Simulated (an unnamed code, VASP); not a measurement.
# SiTe2: VASP beside the unnamed code, part 2 of 2

Aim: how closely do two programs agree when they are given the same cell, functional and k mesh? The cell is taken from a series of runs on this material, whose earlier steps may have relaxed, scaled, displaced or heated it; both programs get it as it stands.

VASP 6.6.1 and the unnamed code.

So far: Set-up; the unnamed code: zone-centre phonons, PBE.

### 3. VASP: zone-centre phonons, PBE

Level of this step: PBE; plane waves and PAW (Si, Te) (VASP).

The same cell, functional, mesh and smearing now go to VASP, with its own data sets.

Lines of VASP's logs that name or quote its potential files are left out.

INCAR reads:

```
SYSTEM = SiTe2
PREC = Accurate
ENCUT = 500
EDIFF = 1E-08
NELM = 120
ISMEAR = 1
SIGMA = 0.2
LREAL = .FALSE.
ALGO = Normal
GGA = PE
NBANDS = 14
LORBIT = 11
LWAVE = .FALSE.
LCHARG = .FALSE.
ISIF = 2
LDIPOL = .TRUE.
IDIPOL = 3
DIPOL = 0.5 0.5 0.323
LVHAR = .TRUE.
IBRION = 8
LASPH = .TRUE.
GGA_COMPAT = .FALSE.
NELMDL = -8
KPAR = 2
```

POSCAR reads:

```
SiTe2
1.0
    3.6496020648      0.0000000000      0.0000000000
   -1.8248010324      3.1606481018      0.0000000000
    0.0000000000      0.0000000000     31.0000000000
Si Te
1 2
Direct
    0.3333333333      0.6666666667      0.3225806452
    0.6666666666      0.3333333334      0.3832849612
    0.6666666666      0.3333333334      0.2618763292
```

KPOINTS reads:

```
Automatic mesh
0
Gamma
15 15 1
0 0 0
```

PAW data sets: Si and Te (PBE family, release 64).

Command:

```sh
$ mpirun -np 2 vasp_std
```

Numbers of over 12 decimals in the logs are rounded to 6 here.

What it wrote:

```text
[banner, memory and clock lines left out]
running    2 mpi-ranks, on    1 nodes
 distrk:  each k-point on    1 cores,    2 groups
 distr:  one band on    1 cores,    1 groups

 POSCAR found type information on POSCAR SiTe
 POSCAR found :  2 types and       3 ions
 LDA part: xc-table for (Slater+PW92), standard interpolation
 POSCAR, INCAR and KPOINTS ok, starting setup
 FFT: planning ... GRIDC
 FFT: planning ... GRID_SOFT
 FFT: planning ... GRID
 WAVECAR not read
 entering main loop
       N       E                     dE             d eps       ncg     rms          rms(c)
DAV:   1     0.102761300778E+03    0.10276E+03   -0.42501E+03   756   0.733E+02
DAV:   2    -0.878164890438E+00   -0.10364E+03   -0.96574E+02  1266   0.123E+02
DAV:   3    -0.106012867674E+02   -0.97231E+01   -0.95906E+01  1048   0.468E+01
DAV:   4    -0.108658409409E+02   -0.26455E+00   -0.26420E+00   980   0.972E+00
DAV:   5    -0.108761996389E+02   -0.10359E-01   -0.10358E-01  1236   0.202E+00
DAV:   6    -0.108762915891E+02   -0.91950E-04   -0.91950E-04  1060   0.167E-01
DAV:   7    -0.108762964980E+02   -0.49088E-05   -0.49084E-05  1234   0.341E-02
DAV:   8    -0.108762965853E+02   -0.87341E-07   -0.87371E-07  1082   0.349E-03    0.804E+00
DAV:   9    -0.108117353695E+02    0.64561E-01   -0.74542E-02   942   0.199E+00    0.447E+00
DAV:  10    -0.108009125613E+02    0.10823E-01   -0.45095E-02  1026   0.123E+00    0.551E-01
DAV:  11    -0.108008038116E+02    0.10875E-03   -0.40810E-03  1028   0.397E-01    0.299E-01
DAV:  12    -0.108006425167E+02    0.16129E-03   -0.44360E-04  1138   0.128E-01    0.130E-01
DAV:  13    -0.108005099061E+02    0.13261E-03   -0.19041E-04  1002   0.745E-02    0.340E-02
DAV:  14    -0.108005278850E+02   -0.17979E-04   -0.19437E-05   948   0.250E-02    0.171E-02
[...]
DAV:  21    -0.108007855267E+02   -0.51773E-05   -0.99333E-08   920   0.901E-04    0.310E-04
DAV:  22    -0.108007868008E+02   -0.12741E-05   -0.13340E-08   950   0.331E-04    0.107E-04
DAV:  23    -0.108007882342E+02   -0.14334E-05   -0.22212E-08   888   0.382E-04    0.105E-04
DAV:  24    -0.108007887198E+02   -0.48555E-06   -0.33075E-09   768   0.172E-04    0.570E-05
DAV:  25    -0.108007889878E+02   -0.26805E-06   -0.10540E-09   672   0.111E-04    0.673E-05
DAV:  26    -0.108007890395E+02   -0.51708E-07    0.40659E-10   704   0.462E-05    0.192E-05
DAV:  27    -0.108007890584E+02   -0.18890E-07    0.58687E-10   638   0.255E-05    0.207E-05
DAV:  28    -0.108007890630E+02   -0.46140E-08    0.64643E-10   624   0.142E-05
   1 F= -.10800789E+02 E0= -.10801735E+02  d E =0.283867E-02
 Linear response reoptimize wavefunctions to high precision
DAV:   1    -0.108007890633E+02   -0.23988E-09    0.66118E-10   714   0.552E-06
DAV:   2    -0.108007890633E+02   -0.45475E-11    0.66299E-10   576   0.273E-06
 Linear response DOF=           4
 Linear response progress:
  Degree of freedom:   1/  4
       N       E                     dE             d eps       ncg     rms          rms(c)
RMM:   1    -0.164382096394E-01   -0.16438E-01    0.57143E-03  7349   0.731E-01
RMM:   2    -0.148414745858E-01    0.15967E-02   -0.10526E-03  5028   0.179E-01    0.637E-02
RMM:   3    -0.148225884985E-01    0.18886E-04   -0.44396E-05  4989   0.416E-02    0.365E-02
RMM:   4    -0.148176330751E-01    0.49554E-05   -0.13410E-05  5116   0.236E-02    0.434E-03
RMM:   5    -0.148115784516E-01    0.60546E-05   -0.75887E-07  5409   0.602E-03    0.171E-03
RMM:   6    -0.148072499756E-01    0.43285E-05   -0.74978E-08  5477   0.151E-03    0.485E-04
RMM:   7    -0.148075037490E-01   -0.25377E-06   -0.13161E-08  5536   0.537E-04    0.127E-04
RMM:   8    -0.148079861501E-01   -0.48240E-06   -0.15187E-08  5638   0.172E-04    0.284E-05
RMM:   9    -0.148078722112E-01    0.11394E-06    0.13744E-09  5652   0.615E-05    0.116E-05
RMM:  10    -0.148078321406E-01    0.40071E-07   -0.25634E-09  5835   0.184E-05    0.290E-06
RMM:  11    -0.148078361958E-01   -0.40552E-08   -0.20640E-09  5496   0.877E-06    0.694E-07
 first order change of Fermi-energy  -0.27683E-04
 force on displaced ion       1 direction 1 :  -2.282   0.000   0.000
 Linear response progress:
  Degree of freedom:   2/  4
       N       E                     dE             d eps       ncg     rms          rms(c)
RMM:   1    -0.355574227679E-01   -0.35557E-01    0.29263E-02  1827   0.932E-01
RMM:   2    -0.337808166315E-01    0.17766E-02   -0.22162E-03  1272   0.256E-01    0.233E-01
RMM:   3    -0.374237484756E-01   -0.36429E-02   -0.70114E-03  1519   0.230E-01    0.329E-01
RMM:   4    -0.291810025091E-01    0.82427E-02   -0.21594E-03  1410   0.140E-01    0.751E-02
RMM:   5    -0.292264413150E-01   -0.45439E-04   -0.33277E-04  1284   0.680E-02    0.265E-02
RMM:   6    -0.292326457362E-01   -0.62044E-05   -0.93985E-06  1310   0.164E-02    0.154E-02
RMM:   7    -0.292771477889E-01   -0.44502E-04   -0.93431E-06  1379   0.122E-02    0.339E-03
RMM:   8    -0.292751496782E-01    0.19981E-05   -0.30571E-07  1322   0.299E-03    0.173E-03
RMM:   9    -0.292909225790E-01   -0.15773E-04   -0.10421E-06  1361   0.315E-03    0.895E-04
RMM:  10    -0.292986998945E-01   -0.77773E-05   -0.63630E-07  1336   0.192E-03    0.516E-04
RMM:  11    -0.293029304986E-01   -0.42306E-05   -0.37769E-07  1377   0.154E-03    0.200E-04
RMM:  12    -0.293053772965E-01   -0.24468E-05   -0.27879E-07  1417   0.123E-03    0.140E-04
RMM:  13    -0.293051845187E-01    0.19278E-06   -0.45828E-08  1445   0.495E-04    0.105E-04
RMM:  14    -0.293045344477E-01    0.65007E-06   -0.61439E-08  1413   0.433E-04    0.332E-05
RMM:  15    -0.293039733630E-01    0.56108E-06   -0.67952E-08  1448   0.179E-04    0.360E-05
RMM:  16    -0.293034982717E-01    0.47509E-06   -0.61368E-08  1430   0.104E-04    0.172E-05
RMM:  17    -0.293032942958E-01    0.20398E-06   -0.38838E-08  1411   0.352E-05    0.884E-06
RMM:  18    -0.293031902213E-01    0.10407E-06   -0.12742E-08  1392   0.213E-05    0.323E-06
RMM:  19    -0.293031798656E-01    0.10356E-07   -0.66969E-09  1278   0.104E-05    0.111E-06
RMM:  20    -0.293031847950E-01   -0.49294E-08   -0.28935E-09  1201   0.367E-06    0.103E-06
 first order change of Fermi-energy  -0.16083E-01
 force on displaced ion       1 direction 3 :  -0.000  -0.000   2.356
 Linear response progress:
  Degree of freedom:   3/  4
       N       E                     dE             d eps       ncg     rms          rms(c)
RMM:   1    -0.385664898654E-01   -0.38566E-01    0.29949E-02  7441   0.978E-01
RMM:   2    -0.382319898345E-01    0.33450E-03   -0.16951E-03  5098   0.258E-01    0.461E-02
RMM:   3    -0.382579731421E-01   -0.25983E-04   -0.10037E-04  5115   0.594E-02    0.348E-02
RMM:   4    -0.382612311008E-01   -0.32580E-05   -0.96698E-06  5402   0.193E-02    0.199E-02
RMM:   5    -0.382702066533E-01   -0.89756E-05   -0.33008E-06  5227   0.116E-02    0.225E-03
RMM:   6    -0.382660283905E-01    0.41783E-05   -0.26021E-07  5630   0.294E-03    0.869E-04
RMM:   7    -0.382635870627E-01    0.24413E-05   -0.48554E-08  5554   0.807E-04    0.476E-04
RMM:   8    -0.382628807223E-01    0.70634E-06   -0.32952E-09  5544   0.333E-04    0.213E-04
RMM:   9    -0.382631028153E-01   -0.22209E-06   -0.26012E-08  5736   0.136E-04    0.599E-05
RMM:  10    -0.382632973976E-01   -0.19458E-06   -0.50685E-09  5775   0.505E-05    0.149E-05
RMM:  11    -0.382633257567E-01   -0.28359E-07    0.15378E-08  5679   0.208E-05    0.371E-06
RMM:  12    -0.382633286100E-01   -0.28533E-08    0.35381E-10  6014   0.630E-06    0.125E-06
 first order change of Fermi-energy   0.23030E-04
 force on displaced ion       2 direction 1 :  -0.978   0.000  -0.000
 Linear response progress:
  Degree of freedom:   4/  4
       N       E                     dE             d eps       ncg     rms          rms(c)
RMM:   1    -0.867423654470E-01   -0.86742E-01    0.23914E-01  2166   0.155E+00
RMM:   2    -0.843237387882E-01    0.24186E-02   -0.41187E-03  1295   0.535E-01    0.316E-01
RMM:   3    -0.937105553629E-01   -0.93868E-02   -0.16781E-02  1523   0.373E-01    0.471E-01
RMM:   4    -0.747685285846E-01    0.18942E-01   -0.46123E-03  1480   0.214E-01    0.664E-02
RMM:   5    -0.747064139100E-01    0.62115E-04   -0.28845E-04  1333   0.667E-02    0.219E-02
RMM:   6    -0.747645741304E-01   -0.58160E-04   -0.89404E-06  1332   0.169E-02    0.162E-02
RMM:   7    -0.748797266545E-01   -0.11515E-03   -0.87873E-06  1354   0.123E-02    0.292E-03
RMM:   8    -0.749020538280E-01   -0.22327E-04   -0.63800E-07  1401   0.330E-03    0.212E-03
RMM:   9    -0.749653979117E-01   -0.63344E-04   -0.18379E-06  1319   0.436E-03    0.915E-04
RMM:  10    -0.749732088815E-01   -0.78110E-05   -0.13664E-07  1368   0.110E-03    0.753E-04
RMM:  11    -0.750007688914E-01   -0.27560E-04   -0.12196E-06  1323   0.271E-03    0.359E-04
RMM:  12    -0.750019293538E-01   -0.11605E-05   -0.24912E-07  1416   0.544E-04    0.278E-04
RMM:  13    -0.750052473586E-01   -0.33180E-05   -0.32497E-07  1428   0.106E-03    0.163E-04
RMM:  14    -0.750055700057E-01   -0.32265E-06   -0.35980E-07  1439   0.338E-04    0.972E-05
RMM:  15    -0.750040767271E-01    0.14933E-05   -0.12954E-07  1443   0.610E-04    0.633E-05
RMM:  16    -0.750038456857E-01    0.23104E-06    0.11021E-07  1429   0.833E-05    0.440E-05
RMM:  17    -0.750024541287E-01    0.13916E-05   -0.37263E-08  1451   0.157E-04    0.281E-05
RMM:  18    -0.750021282375E-01    0.32589E-06   -0.93885E-08  1459   0.549E-05    0.163E-05
RMM:  19    -0.750018865009E-01    0.24174E-06   -0.15495E-08  1399   0.290E-05    0.901E-06
RMM:  20    -0.750017982305E-01    0.88270E-07   -0.15576E-08  1423   0.142E-05    0.594E-06
RMM:  21    -0.750017888834E-01    0.93471E-08    0.91926E-09  1319   0.921E-06    0.276E-06
 first order change of Fermi-energy   0.27770E+00
 force on displaced ion       2 direction 3 :  -0.000   0.000  -6.720
 Linear response finished
```

OUTCAR, selected parts (step 3):

```text
ion  position               nearest neighbor table
   1  0.333  0.667  0.323-   2 2.83   3 2.83   2 2.83   3 2.83   2 2.83   3 2.83
   2  0.667  0.333  0.383-   1 2.83   1 2.83   1 2.83
   3  0.667  0.333  0.262-   1 2.83   1 2.83   1 2.83

  LATTYP: Found a hexagonal cell.
 ALAT       =     3.6496020648
 C/A-ratio  =     8.4940767376

 Subroutine GETGRP returns: Found 12 space group operations
 (whereof  6 operations were pure point group operations)

The static configuration has the point symmetry C_3v.
 The point group associated with its full space group is D_3h.

 Found     27 irreducible k-points:

   k-points           NKPTS =     27   k-points in BZ     NKDIM =     27   number of bands    NBANDS=     14

   dimension x,y,z NGX =    28 NGY =   28 NGZ =  240
   dimension x,y,z NGXF=    56 NGYF=   56 NGZF=  480

   ENCUT  =  500.0 eV  36.75 Ry    6.06 a.u.   6.65  6.65 56.52*2*pi/ulx,y,z

   NELECT =      16.0000    total number of electrons

 k-points in reciprocal lattice and weights: Automatic mesh
   0.00000000  0.00000000  0.00000000       0.004
   0.06666667 -0.00000000  0.00000000       0.027
   0.13333333  0.00000000  0.00000000       0.027
   0.20000000  0.00000000  0.00000000       0.027
   0.26666667  0.00000000  0.00000000       0.027
   0.33333333  0.00000000  0.00000000       0.027
   0.40000000  0.00000000  0.00000000       0.027
   0.46666667 -0.00000000  0.00000000       0.027
   0.06666667  0.06666667  0.00000000       0.027
[...]
0.33333333  0.26666667  0.00000000       0.053
   0.33333333  0.33333333  0.00000000       0.009

 dipolmoment           0.000000      0.000000     -0.000000 electrons x Angstroem

 average (electrostatic) potential at core
       1 -92.2966       2 -96.8031       3 -96.8031

  Total       -1.0520905     -1.0520905      0.0180080      0.0000000      0.0000000     -0.0000000
  in kB       -4.7138997     -4.7138997      0.0806851      0.0000000      0.0000000     -0.0000000
  external PRESSURE =      -3.1157048 kB  Pullay stress =       0.0000000 kB

  energy-cutoff  :      500.00
  volume of cell :      357.59
      direct lattice vectors                 reciprocal lattice vectors
     3.649602065  0.000000000  0.000000000     0.274002475  0.158195403  0.000000000
    -1.824801032  3.160648102  0.000000000     0.000000000  0.316390806  0.000000000
     0.000000000  0.000000000 31.000000000     0.000000000  0.000000000  0.032258065

 POSITION                                       TOTAL-FORCE (eV/Angst)
 -----------------------------------------------------------------------------------
     -0.00000      2.10710     10.00000         0.000000     -0.000000      0.000000
      1.82480      1.05355     11.88183         0.000000      0.000000      0.005777
      1.82480      1.05355      8.11817        -0.000000      0.000000     -0.005777
 -----------------------------------------------------------------------------------
    total drift:                                0.000000     -0.000000     -0.000004

 Eigenvectors and eigenvalues of the dynamical matrix
 ----------------------------------------------------

   1 f  =    4.695451 THz    29.502392 2PiTHz  156.623402 cm-1    19.418818 meV
             X         Y         Z           dx          dy          dz
     -0.000000  2.107099 10.000000    -0.949107   -0.000004   -0.000000
      1.824801  1.053549 11.881834     0.222705    0.000001   -0.000000
      1.824801  1.053549  8.118166     0.222705    0.000001   -0.000000

   2 f  =    4.695451 THz    29.502392 2PiTHz  156.623402 cm-1    19.418818 meV
             X         Y         Z           dx          dy          dz
     -0.000000  2.107099 10.000000    -0.000004    0.949107    0.000000
      1.824801  1.053549 11.881834     0.000001   -0.222705   -0.000000
      1.824801  1.053549  8.118166     0.000001   -0.222705    0.000000

   3 f  =    4.416761 THz    27.751330 2PiTHz  147.327299 cm-1    18.266249 meV
             X         Y         Z           dx          dy          dz
     -0.000000  2.107099 10.000000     0.000000   -0.000000    0.374526
      1.824801  1.053549 11.881834     0.000000    0.000000   -0.655641
      1.824801  1.053549  8.118166     0.000000    0.000000   -0.655641

   4 f  =    3.572597 THz    22.447286 2PiTHz  119.168993 cm-1    14.775065 meV
             X         Y         Z           dx          dy          dz
     -0.000000  2.107099 10.000000     0.000000   -0.000000   -0.000000
      1.824801  1.053549 11.881834     0.000000    0.000000   -0.707107
      1.824801  1.053549  8.118166     0.000000    0.000000    0.707107

   5 f  =    1.248098 THz     7.842032 2PiTHz   41.632073 cm-1     5.161717 meV
             X         Y         Z           dx          dy          dz
     -0.000000  2.107099 10.000000     0.000000   -0.000000   -0.000000
      1.824801  1.053549 11.881834    -0.707107   -0.000008   -0.000000
      1.824801  1.053549  8.118166     0.707107    0.000008   -0.000000

   6 f  =    1.248098 THz     7.842032 2PiTHz   41.632073 cm-1     5.161717 meV
             X         Y         Z           dx          dy          dz
     -0.000000  2.107099 10.000000    -0.000000   -0.000000    0.000000
      1.824801  1.053549 11.881834    -0.000008    0.707107   -0.000000
      1.824801  1.053549  8.118166     0.000008   -0.707107   -0.000000

   7 f/i=    0.000429 THz     0.002697 2PiTHz    0.014318 cm-1     0.001775 meV
             X         Y         Z           dx          dy          dz
     -0.000000  2.107099 10.000000     0.296992   -0.104838   -0.000000
      1.824801  1.053549 11.881834     0.632848   -0.223396   -0.000000
      1.824801  1.053549  8.118166     0.632848   -0.223396   -0.000000

   8 f/i=    0.000429 THz     0.002697 2PiTHz    0.014318 cm-1     0.001775 meV
             X         Y         Z           dx          dy          dz
     -0.000000  2.107099 10.000000    -0.104838   -0.296992    0.000000
      1.824801  1.053549 11.881834    -0.223396   -0.632848    0.000000
      1.824801  1.053549  8.118166    -0.223396   -0.632848    0.000000

   9 f/i=    5.199281 THz    32.668049 2PiTHz  173.429361 cm-1    21.502491 meV
             X         Y         Z           dx          dy          dz
     -0.000000  2.107099 10.000000     0.000000    0.000000   -0.927216
      1.824801  1.053549 11.881834     0.000000   -0.000000   -0.264830
      1.824801  1.053549  8.118166    -0.000000    0.000000   -0.264830

 ELASTIC MODULI CONTR FROM IONIC RELAXATION (kBar)
 Direction    XX          YY          ZZ          XY          YZ          ZX
 --------------------------------------------------------------------------------
 XX         -23.7765    -10.1889    -60.2580     -0.0000     -0.0000      0.0000
 YY         -10.1889    -23.7765    -60.2580      0.0000      0.0000     -0.0000
 ZZ         -60.2580    -60.2580   -213.8074     -0.0000      0.0000     -0.0000
 XY          -0.0000      0.0000     -0.0000     -6.7938      0.0000     -0.0000
 YZ          -0.0000      0.0000      0.0000      0.0000     -1.8312      0.0000
 ZX           0.0000     -0.0000     -0.0000     -0.0000      0.0000    -67.9122
 --------------------------------------------------------------------------------

 vacuum level on the upper side and lower side of the slab         2.595         2.595
```

Energies printed during the response cycles are not total energies of the cell.

### 4. Differences

Known differences besides the potentials themselves: the unnamed code cuts the interaction across the vacuum, VASP repeats the sheet with a dipole correction (LDIPOL); the data sets hold 36 valence electrons in the unnamed code (on its PAW soft_1 files) and 16 in VASP; the cutoff is 420 eV in the unnamed code and 500 eV in VASP. Total energies have different zeros and are not compared.

The two programs side by side:

```csv
quantity,unnamed code,VASP,difference
frequency 1 of the sorted lists (cm⁻¹),0.0,-173.4,+173.4
```

That frequency is where the two lists differ most. Here are all the zone-centre modes by rising frequency (cm⁻¹; imaginary ones negative). Three are rigid translations and should lie at zero:

```csv
program,modes
unnamed code,"0.0, 0.0, 0.0, 41.5, 41.5, 118.8, 129.1, 155.4, 155.4"
VASP,"-173.4, 0.0, 0.0, 41.6, 41.6, 119.2, 147.3, 156.6, 156.6"
```

Not compared: the zone-centre modes one by one (VASP has an acoustic mode far from zero). Where the cell holds vacuum, a pressure given here is an average over it and none of the material.

### 5. Results

* difference in frequency 1 of the sorted lists (zone-centre phonons, PBE): 173 cm⁻¹

What this shows: The difference in frequency 1 of the sorted lists is 173 cm⁻¹ (zone-centre phonons, PBE). The data sets hold unlike numbers of valence electrons (36 in the unnamed code and 16 in VASP), so part of the differences may come from the potentials. What causes the difference of the zone-centre phonons, PBE pair stays open here. 1 further pair of this series is not shown here. Such differences can come from data sets, numerical settings and the points named under the comparisons, not from the functional's error against experiment.

### Rerun: the dipole correction in a response run

The input of VASP's phonon run in step 3 combines linear response (IBRION = 8) with the dipole correction (LDIPOL). VASP doesn't warn of that, but in this version the combination can spoil the modes that move atoms along the normal. The modes show it: a free slab can be moved in any direction at no cost, so three of them must be zero, yet only two lie within 10 cm⁻¹ of zero.

The rerun leaves the dipole correction out. Changes to INCAR:

```diff
-LDIPOL = .TRUE.
-IDIPOL = 3
-DIPOL = 0.5 0.5 0.323
-LVHAR = .TRUE.
-KPAR = 2
+KPAR = 4
```

KPAR shares the k points among the ranks. The runs side by side:

| run | LDIPOL |
| --- | --- |
| first run | on |
| rerun | off |
| finite displacements | on |

The modes in cm⁻¹, with imaginary ones negative and each column sorted, so that a row need not be the same vibration throughout:

| no. | first run | rerun | finite displacements | unnamed code, unchanged |
| --- | --- | --- | --- | --- |
| 1 | -173.4 | 0.0 | -0.1 | 0.0 |
| 2 | 0.0 | 0.0 | 0.0 | 0.0 |
| 3 | 0.0 | 0.0 | 0.0 | 0.0 |
| 4 | 41.6 | 41.6 | 41.7 | 41.5 |
| 5 | 41.6 | 41.6 | 41.7 | 41.5 |
| 6 | 119.2 | 119.2 | 119.1 | 118.8 |
| 7 | 147.3 | 131.7 | 132.0 | 129.1 |
| 8 | 156.6 | 156.6 | 156.5 | 155.4 |
| 9 | 156.6 | 156.6 | 156.5 | 155.4 |

Finite displacements (IBRION = 6) are an independent check, and do work with the dipole correction. Row by row, the rerun and that check differ by at most 0.4 cm⁻¹. The first run was on 2 MPI ranks of Intel Xeon 6975P-C (Granite Rapids), shared host. The new runs used another build of VASP 6.6.1, on 4 MPI ranks of AMD EPYC (Zen 3) in a virtual machine, shared host.

Row by row, the first run and the rerun differ most at no. 1 (-173.4 against 0.0 cm⁻¹) and no. 7 (147.3 against 131.7 cm⁻¹). Row by row, the rerun and the unnamed code differ by at most 2.7 cm⁻¹. These values supersede the first ones. Other numbers and conclusions above still rest on the first settings, and may be off too.

[Lines on the potential files, build, host, timing and source positions are cut from VASP's logs without a mark.]

[Logs are printed without paths, hosts, clocks, repeated set-up lines and the standing remarks that a program may print on its own settings, such as how far it seeks lower states.]

[Hosts, paths, dates, database ids (printed as entryN), source tags and the programs' standing remarks are cut or masked in the printed files.]

[VASP runs that did not converge can be left out without a line of their own.]
